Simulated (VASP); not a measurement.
# In2SiS: relaxation of cell and atoms with PBE

The system is In2SiS.

```
In Si S
1.0
     3.48717    0.00000    0.00000
     0.00000    3.48717    0.00000
     0.00000    0.00000    7.13604
In Si S
2 1 1
Direct
  0.50000 0.50000 0.28426
  0.50000 0.50000 0.71574
  0.00000 0.00000 0.50000
  0.00000 0.00000 0.00000
```

The cell was generated, and may not be a known phase.

* Program: VASP 6.6.1
* Task: relaxation of cell and atoms
* Functional: PBE
* Potentials or basis: VASP PAW PBE potentials, release 64 (In_d, Si, S)
* Cutoff: 500 eV
* k mesh: 4 × 4 × 2
* Occupations: gaussian, width 0.15 eV
* Spin: no spin polarisation
* Dipole correction: no
* Further INCAR settings: ALGO = Normal; EDIFF = 1e-07; IBRION = 2; EDIFFG = -0.08; NSW = 36; ISIF = 3

- Relaxed volume: 20.96 Å³/atom
- Relaxed cell: a = 3.563 Å, b = 3.563 Å, c = 6.604 Å, α = 90.00°, β = 90.00°, γ = 90.00°
- Space group after relaxing (to 0.1 Å): P4/mmm (No. 123)
- Energy gained by relaxing: 165.7 meV/atom
- Ionic steps: 8
- Pressure after relaxing: 0.3 GPa
- Largest force after relaxing: 0.022 eV/Å

Forces in eV/Å, atoms in the order of the input:
```
In   0.000  0.000  0.022
In   0.000  0.000 -0.022
Si   0.000  0.000  0.000
S    0.000  0.000  0.000
```

Stress tensor (GPa, compression positive):
```
0.26 0.00 0.00
0.00 0.26 0.00
0.00 0.00 0.50
```

The path:
```
step  energy change (eV)  largest force (eV/Å)  pressure (GPa)  volume (Å³)
   1              0.0000                1.6798            0.80        86.78
   2             -0.3380                1.2204           -0.91        88.08
   3             -0.5767                0.4065           -2.66        89.80
   4             -0.5820                0.2662           -2.77        90.06
   5             -0.6418                0.0897            0.62        83.87
   6             -0.6429                0.1246            0.16        84.57
   7             -0.6624                0.0021            0.30        83.93
   8             -0.6627                0.0218            0.34        83.84
```

Final structure:
```
In Si S
1.0
     3.56293    0.00000    0.00000
     0.00000    3.56293    0.00000
     0.00000    0.00000    6.60439
In Si S
2 1 1
Direct
  0.50000 0.50000 0.24391
  0.50000 0.50000 0.75609
  0.00000 0.00000 0.50000
  0.00000 0.00000 0.00000
```

Levels at points of the mesh, in eV from the Fermi level:
| k point | band 14 | band 15 | band 16 | band 17 | band 18 | band 19 | band 20 | band 21 | band 22 |
| --- | --- | --- | --- | --- | --- | --- | --- | --- | --- |
| (0.00, 0.00, 0.00) | -2.16 | -2.09 | -2.09 | -0.49 | 1.32 | 1.32 | 2.63 | 3.47 | 4.34 |
| (0.50, 0.00, 0.00) | -4.91 | -4.59 | -3.53 | -1.22 | 1.16 | 2.56 | 2.68 | 2.86 | 4.24 |
| (0.50, 0.50, 0.00) | -5.07 | -4.27 | -3.03 | -1.99 | -1.99 | -0.82 | -0.46 | -0.05 | -0.05 |
| (0.00, 0.00, 0.50) | -4.16 | -1.96 | -1.96 | -0.03 | 0.78 | 0.78 | 0.80 | 4.68 | 5.40 |
| (0.50, 0.00, 0.50) | -6.45 | -2.71 | -1.95 | -1.21 | -0.44 | 0.80 | 2.49 | 4.29 | 4.54 |
| (0.50, 0.50, 0.50) | -4.62 | -3.45 | -3.38 | -3.34 | -3.34 | -1.93 | 0.40 | 2.60 | 2.60 |

It took 3.3 min on 1 thread of Intel Xeon 8481C (shared host), peak memory 0.21 GiB.

Caveat: the k points lie up to 0.48 Å⁻¹ apart in the final cell; the highest band isn't always empty, so the run may have too few bands; spin-orbit coupling is left out, which moves the levels of the heavy elements.

A closer look at the VASP input:

The output of the VASP run above holds a warning:

```
Your highest band is occupied at some k-points! Unless you are
performing a calculation for an insulator or semiconductor, without
unoccupied bands, you have included TOO FEW BANDS!! Please increase
the parameter NBANDS in file INCAR to ensure that the highest band
is unoccupied at all k-points. It is always recommended to include
a few unoccupied bands to accelerate the convergence of
molecular-dynamics runs (even for insulators or semiconductors),
since the presence of unoccupied bands improves wavefunction
prediction and helps to suppress 'band-crossings'.
```

With 22 bands the highest one wasn't always empty. A run without an empty band can't tell whether further states should be occupied, and if they should, its results are off.

The run was repeated with this line in the INCAR, all else as before:

```
NBANDS = 31
```

The warning no longer appears.

|  | first run | second run |
| --- | --- | --- |
| relaxed volume per atom (Å³) | 20.96 | 20.96 |
| relaxed length of the first cell vector (Å) | 3.563 | 3.563 |
| relaxed length of the third cell vector (Å) | 6.604 | 6.604 |

Here the values hardly move, which could only be known by checking.

Both runs used VASP 6.6.1, the later one in a build with local bug fixes. The second took 145 s on one core of an Intel Xeon Platinum 8375C, on a shared host.

Launch command:

```sh
cat potpaw_PBE.64/In_d/POTCAR potpaw_PBE.64/Si/POTCAR potpaw_PBE.64/S/POTCAR > POTCAR
mpirun -np 1 vasp_std > vasp.out
```
